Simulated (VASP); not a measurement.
**GW on PbS**

Wanted: how far GW moves the Kohn-Sham levels of PbS. The cell has space group Cmcm, a computed entry that need not be the common form of this compound. The start is a computed cell from the Materials Project.

Calculated with VASP 6.6.1; LDA; plane waves and PAW (Pb_d, S), in the first sound run; inputs show where later runs differ.

### Step 1. The starting structure

It takes space group Cmcm (No. 63, orthorhombic). Conventional cell: a = 4.160 Å, b = 11.983 Å, c = 4.279 Å, α = 90.00°, β = 90.00°, γ = 90.00°. Nearest to Pb lie 5 S at 2.69 to 2.99 Å. S has 5 Pb at 2.69 to 2.99 Å nearest. Farther neighbours and most contacts between anions are not listed.

As a file:

```xyz
4
Lattice="2.0800 -5.9913 0.0000 2.0800 5.9913 0.0000 0.0000 0.0000 4.2793" Properties=species:S:1:pos:R:3 pbc="T T T"
Pb    2.0800    4.4268    1.0698
Pb    2.0800   -4.4268    3.2095
S     2.0800    1.7399    1.0698
S     2.0800   -1.7399    3.2095
```

### Step 2. Relaxation

The atoms are relaxed first inside the given cell, which is kept (ISIF = 2), since band edges depend on the positions.

Contents of INCAR:

```
SYSTEM = PbS
PREC = Accurate
ENCUT = 400
EDIFF = 1E-06
NELM = 100
ISMEAR = 0
SIGMA = 0.05
LREAL = .FALSE.
ALGO = Normal
GGA = CA
NBANDS = 26
LWAVE = .FALSE.
LCHARG = .FALSE.
KPAR = 8
IBRION = 2
NSW = 60
ISIF = 2
EDIFFG = -0.01
```

Contents of POSCAR:

```
PbS
1.0
    2.0799526950     -5.9912968650      0.0000000000
    2.0799526950      5.9912968650      0.0000000000
    0.0000000000      0.0000000000      4.2793209400
Pb S
2 2
Direct
    0.1305633500      0.8694366500      0.2500000000
    0.8694366500      0.1305633500      0.7500000000
    0.3547970900      0.6452029100      0.2500000000
    0.6452029100      0.3547970900      0.7500000000
```

Contents of KPOINTS:

```
Automatic mesh
0
Gamma
5 5 5
0 0 0
```

Potentials, in the order of the species: Pb_d and S (PBE family, release 64).

The run is started by

```sh
$ mpirun -np 8 vasp_std
```

The log of the run:

```text
[banner, memory and clock lines left out]
running    8 mpi-ranks, on    1 nodes
 distrk:  each k-point on    1 cores,    8 groups
 distr:  one band on    1 cores,    1 groups

 POSCAR found type information on POSCAR PbS
 POSCAR found :  2 types and       4 ions
|                                                                             |
|           W    W    AA    RRRRR   N    N  II  N    N   GGGG   !!!           |
|           W    W   A  A   R    R  NN   N  II  NN   N  G    G  !!!           |
|           W    W  A    A  R    R  N N  N  II  N N  N  G       !!!           |
|           W WW W  AAAAAA  RRRRR   N  N N  II  N  N N  G  GGG   !            |
|           WW  WW  A    A  R   R   N   NN  II  N   NN  G    G                |
|           W    W  A    A  R    R  N    N  II  N    N   GGGG   !!!           |
|                                                                             |
|     For optimal performance we recommend to set                             |
|       NCORE = 2 up to number-of-cores-per-socket                            |
|     NCORE specifies how many cores store one orbital (NPAR=cpu/NCORE).      |
|     This setting can greatly improve the performance of VASP for DFT.       |
|     The default, NCORE=1 might be grossly inefficient on modern             |
|     multi-core architectures or massively parallel machines. Do your [...]  |
|     Unfortunately you need to use the default for GW and RPA                |
|     calculations (for HF NCORE is supported but not extensively tested      |
|     yet).                                                                   |
|                                                                             |

|                                                                             |
|               ----> ADVICE to this user running VASP <----                  |
|                                                                             |
|     You enforced a specific xc type in the INCAR file but a different       |
|     [... a line on the potential file left out ...]
|     I HOPE YOU KNOW WHAT YOU ARE DOING!                                     |
|                                                                             |

 LDA part: xc-table for (Slater(with rela. corr.)+CA(PZ))
 , standard interpolation
 POSCAR, INCAR and KPOINTS ok, starting setup
 FFT: planning ... GRIDC
 FFT: planning ... GRID_SOFT
 FFT: planning ... GRID
 WAVECAR not read
 entering main loop
       N       E                     dE             d eps       ncg     rms          rms(c)
DAV:   1     0.384892375638E+03    0.38489E+03   -0.16492E+04  1404   0.137E+03
DAV:   2     0.228848182088E+02   -0.36201E+03   -0.35442E+03  1440   0.389E+02
DAV:   3    -0.190401915860E+02   -0.41925E+02   -0.41108E+02  1898   0.150E+02
DAV:   4    -0.207599080796E+02   -0.17197E+01   -0.17134E+01  1678   0.330E+01
DAV:   5    -0.208228411677E+02   -0.62933E-01   -0.62911E-01  1938   0.633E+00    0.565E+00
DAV:   6    -0.198812589944E+02    0.94158E+00   -0.26858E+00  1910   0.132E+01    0.341E+00
DAV:   7    -0.198835114677E+02   -0.22525E-02   -0.42451E-01  1776   0.325E+00    0.198E+00
DAV:   8    -0.198783865751E+02    0.51249E-02   -0.55723E-02  2140   0.173E+00    0.273E-01
DAV:   9    -0.198753773160E+02    0.30093E-02   -0.15013E-02  1966   0.870E-01    0.742E-02
DAV:  10    -0.198754685365E+02   -0.91220E-04   -0.10458E-03  1582   0.218E-01    0.447E-02
DAV:  11    -0.198754836103E+02   -0.15074E-04   -0.87121E-05  2252   0.728E-02    0.216E-02
DAV:  12    -0.198754811937E+02    0.24166E-05   -0.22628E-05  1938   0.383E-02    0.937E-03
DAV:  13    -0.198754805492E+02    0.64457E-06   -0.30251E-06  1172   0.132E-02
   1 F= -.19875481E+02 E0= -.19875481E+02  d E =-.198755E+02
 curvature:   0.00 expect dE= 0.000E+00 dE for cont linesearch  0.000E+00
 trial: gam= 0.00000 g(F)=  0.798E-03 g(S)=  0.000E+00 ort = 0.000E+00 (trialstep = 0.100E+01)
 search vector abs. value=  0.798E-03
 bond charge predicted
       N       E                     dE             d eps       ncg     rms          rms(c)
DAV:   1    -0.198756712665E+02   -0.19007E-03   -0.23849E-01  1562   0.239E+00    0.819E-02
DAV:   2    -0.198761424147E+02   -0.47115E-03   -0.49210E-03  2100   0.591E-01    0.188E-02
DAV:   3    -0.198761351331E+02    0.72816E-05   -0.51840E-05  2206   0.647E-02    0.120E-02
DAV:   4    -0.198761325782E+02    0.25550E-05   -0.13944E-05  1974   0.320E-02    0.484E-03
DAV:   5    -0.198761326139E+02   -0.35720E-07   -0.15778E-06  1112   0.839E-03
   2 F= -.19876133E+02 E0= -.19876133E+02  d E =-.652065E-03
[...]
3 F= -.19876483E+02 E0= -.19876483E+02  d E =-.100200E-02
[...]
4 F= -.19876520E+02 E0= -.19876520E+02  d E =-.103935E-02
[...]
5 F= -.19876551E+02 E0= -.19876551E+02  d E =-.309861E-04
 ZBRENT: can't locate minimum, use default step
 trial-energy change:   -0.000031  1 .order   -0.000029   -0.000032   -0.000025
 step:   5.2158(harm=  6.0282)  dis= 0.00334  next Energy=   -19.876594 (dE=-0.739E-04)
 bond charge predicted
       N       E                     dE             d eps       ncg     rms          rms(c)
DAV:   1    -0.198764793772E+02    0.71548E-04   -0.56063E-02  1480   0.122E+00    0.428E-02
DAV:   2    -0.198766211554E+02   -0.14178E-03   -0.15122E-03  2108   0.344E-01    0.225E-02
DAV:   3    -0.198766200154E+02    0.11400E-05   -0.25438E-05  1622   0.360E-02    0.186E-02
DAV:   4    -0.198766181377E+02    0.18777E-05   -0.79083E-06  1472   0.232E-02    0.751E-03
DAV:   5    -0.198766182326E+02   -0.94871E-07   -0.14575E-06   976   0.741E-03
   6 F= -.19876618E+02 E0= -.19876618E+02  d E =-.983295E-04
 curvature:  -3.02 expect dE=-0.171E-04 dE for cont linesearch -0.169E-04
 trial: gam=-0.24886 g(F)=  0.568E-05 g(S)=  0.000E+00 ort = 0.119E-04 (trialstep = 0.209E+01)
 search vector abs. value=  0.132E-05
 reached required accuracy - stopping structural energy minimisation
```

The job ended after 37 s (8 MPI ranks of Intel Xeon Platinum 8259CL at 2.50GHz (Skylake/Cascade Lake), shared host; peak memory 1.8 GiB; 4.3 min of CPU time).

The logs omit lines about the potential files and the build; timing stands in the text.

From OUTCAR (step 2):

```text
ion  position               nearest neighbor table
   1  0.131  0.869  0.250-   3 2.69   4 2.99   4 2.99   4 2.99   4 2.99   2 3.79   2 3.79   2 4.13
                             2 4.13   2 4.13   2 4.13
   2  0.869  0.131  0.750-   4 2.69   3 2.99   3 2.99   3 2.99   3 2.99   1 3.79   1 3.79   1 4.13
                             1 4.13   1 4.13   1 4.13
   3  0.355  0.645  0.250-   1 2.69   2 2.99   2 2.99   2 2.99   2 2.99
   4  0.645  0.355  0.750-   2 2.69   1 2.99   1 2.99   1 2.99   1 2.99

  LATTYP: Found a base centered orthorhombic cell.
 ALAT       =     4.1599053900
 B/A-ratio  =     2.8804966956
 C/A-ratio  =     1.0287063139

 Subroutine GETGRP returns: Found  8 space group operations
 (whereof  4 operations were pure point group operations)

The static configuration has the point symmetry C_2h.
 The point group associated with its full space group is D_2h.

 Found     27 irreducible k-points:

   k-points           NKPTS =     27   k-points in BZ     NKDIM =     27   number of bands    NBANDS=     26

   dimension x,y,z NGX =    42 NGY =   42 NGZ =   28
   dimension x,y,z NGXF=    84 NGYF=   84 NGZF=   56

   ENCUT  =  400.0 eV  29.40 Ry    5.42 a.u.  10.34 10.34  6.98*2*pi/ulx,y,z

   NELECT =      40.0000    total number of electrons

 k-points in reciprocal lattice and weights: Automatic mesh
   0.00000000  0.00000000  0.00000000       0.008
   0.20000000 -0.00000000  0.00000000       0.032
   0.40000000 -0.00000000  0.00000000       0.032
   0.20000000  0.20000000  0.00000000       0.016
   0.40000000  0.20000000  0.00000000       0.032
  -0.40000000  0.20000000  0.00000000       0.032
  -0.20000000  0.20000000  0.00000000       0.016
   0.40000000  0.40000000  0.00000000       0.016
  -0.40000000  0.40000000  0.00000000       0.016
[...]
0.40000000  0.40000000  0.40000000       0.032
  -0.40000000  0.40000000  0.40000000       0.032

 average (electrostatic) potential at core
       1 -91.8068       2 -91.8068       3 -85.7574       4 -85.7574

 E-fermi :   4.9310

 k-point     1 :       0.0000    0.0000    0.0000
  band No.  band energies     occupation
    ...
     16       1.6798      2.00000
     17       2.2419      2.00000
     18       3.0050      2.00000
     19       3.1803      2.00000
     20       4.1731      2.00000
     21       9.2623      0.00000
     22       9.2667      0.00000
     23       9.4193      0.00000
     24      10.1630      0.00000
     25      10.3137      0.00000
    ...

 k-point     2 :       0.2000   -0.0000    0.0000
  band No.  band energies     occupation
    ...
     16       2.0401      2.00000
     17       2.5670      2.00000
     18       3.3796      2.00000
     19       3.6411      2.00000
     20       4.1280      2.00000
     21       7.3733      0.00000
     22       8.7105      0.00000
     23       8.7753      0.00000
     24       9.2590      0.00000
     25       9.3321      0.00000
    ...

 k-point     3 :       0.4000   -0.0000    0.0000
  band No.  band energies     occupation
    ...
     16       2.9455      2.00000
     17       3.0422      2.00000
     18       3.6192      2.00000
     19       3.8532      2.00000
     20       4.5238      2.00000
     21       6.1600      0.00000
     22       6.9501      0.00000
     23       7.0393      0.00000
     24       7.8440      0.00000
     25       7.9341      0.00000
    ...

  Total       -2.1643263     -1.6182105     -2.3776096      0.0000000     -0.0000000      0.0000000
  in kB      -32.5127840    -24.3089642    -35.7167542      0.0000000     -0.0000000      0.0000000
  external PRESSURE =     -30.8461675 kB  Pullay stress =       0.0000000 kB

  energy-cutoff  :      400.00
  volume of cell :      106.65
      direct lattice vectors                 reciprocal lattice vectors
     2.079952695 -5.991296865  0.000000000     0.240390083 -0.083454386  0.000000000
     2.079952695  5.991296865  0.000000000     0.240390083  0.083454386  0.000000000
     0.000000000  0.000000000  4.279320940     0.000000000  0.000000000  0.233681936

 POSITION                                       TOTAL-FORCE (eV/Angst)
 -----------------------------------------------------------------------------------
      2.07995      4.41446      1.06983         0.000000     -0.003622     -0.000000
      2.07995     -4.41446      3.20949         0.000000      0.003622      0.000000
      2.07995      1.74124      1.06983         0.000000     -0.006764      0.000000
      2.07995     -1.74124      3.20949         0.000000      0.006764     -0.000000
 -----------------------------------------------------------------------------------
    total drift:                                0.000000      0.000000     -0.000000

  FREE ENERGIE OF THE ION-ELECTRON SYSTEM (eV)
  ---------------------------------------------------
  free  energy   TOTEN  =       -19.8766182326 eV

  energy  without entropy=      -19.8766182326  energy(sigma->0) =      -19.87661823

 reached required accuracy - stopping structural energy minimisation

[... 3 further parts left out ...]
```

The PAW data sets were made with PBE, though LDA sets exist; this is a small mismatch. The run keeps the 8 symmetry operations of its start, so it cannot find a distortion of lower symmetry.

Step by step:

| step | energy less that of the first step (eV) | largest force (eV/Å) |
| --- | --- | --- |
| 1 | 0.0000 | 0.0824 |
| 2 | -0.0007 | 0.0526 |
| 3 | -0.0010 | 0.0202 |
| 4 | -0.0010 | 0.0145 |
| 5 | -0.0011 | 0.0124 |
| 6 | -0.0011 | 0.0068 |

The atoms that moved most (Å):

| atom | dx | dy | dz | length |
| --- | --- | --- | --- | --- |
| Pb1 | 0.000 | -0.012 | 0.000 | 0.012 |
| Pb2 | 0.000 | 0.012 | 0.000 | 0.012 |

Final coordinates:

```xyz
4
Lattice="2.0800 -5.9913 0.0000 2.0800 5.9913 0.0000 0.0000 0.0000 4.2793" Properties=species:S:1:pos:R:3 pbc="T T T"
Pb    2.0800    4.4145    1.0698
Pb    2.0800   -4.4145    3.2095
S     2.0800    1.7412    1.0698
S     2.0800   -1.7412    3.2095
```

This step gave:

```yaml
free_energy_toten: -19.88 eV
fermi_energy: 4.931 eV
pressure: -3.085 GPa
```

At LDA, with these data sets, the largest force is down to 0.0068 eV/Å.

[end of part 1 of 4]

[Lines on the potential files, build, host, timing and source positions are cut from VASP's logs without a mark.]

[Logs are printed without paths, hosts, clocks, repeated set-up lines and the standing remarks that a program may print on its own settings, such as how far it seeks lower states.]

[Hosts, paths, dates, database ids (printed as entryN), source tags and the programs' standing remarks are cut or masked in the printed files.]

[Pressures printed for these runs are not shown converged in the cutoff: they can be off by several GPa and have the wrong sign.]

[In band tables of VASP the shares of atoms and orbitals are scaled to a sum of 1 inside the atoms' spheres.]
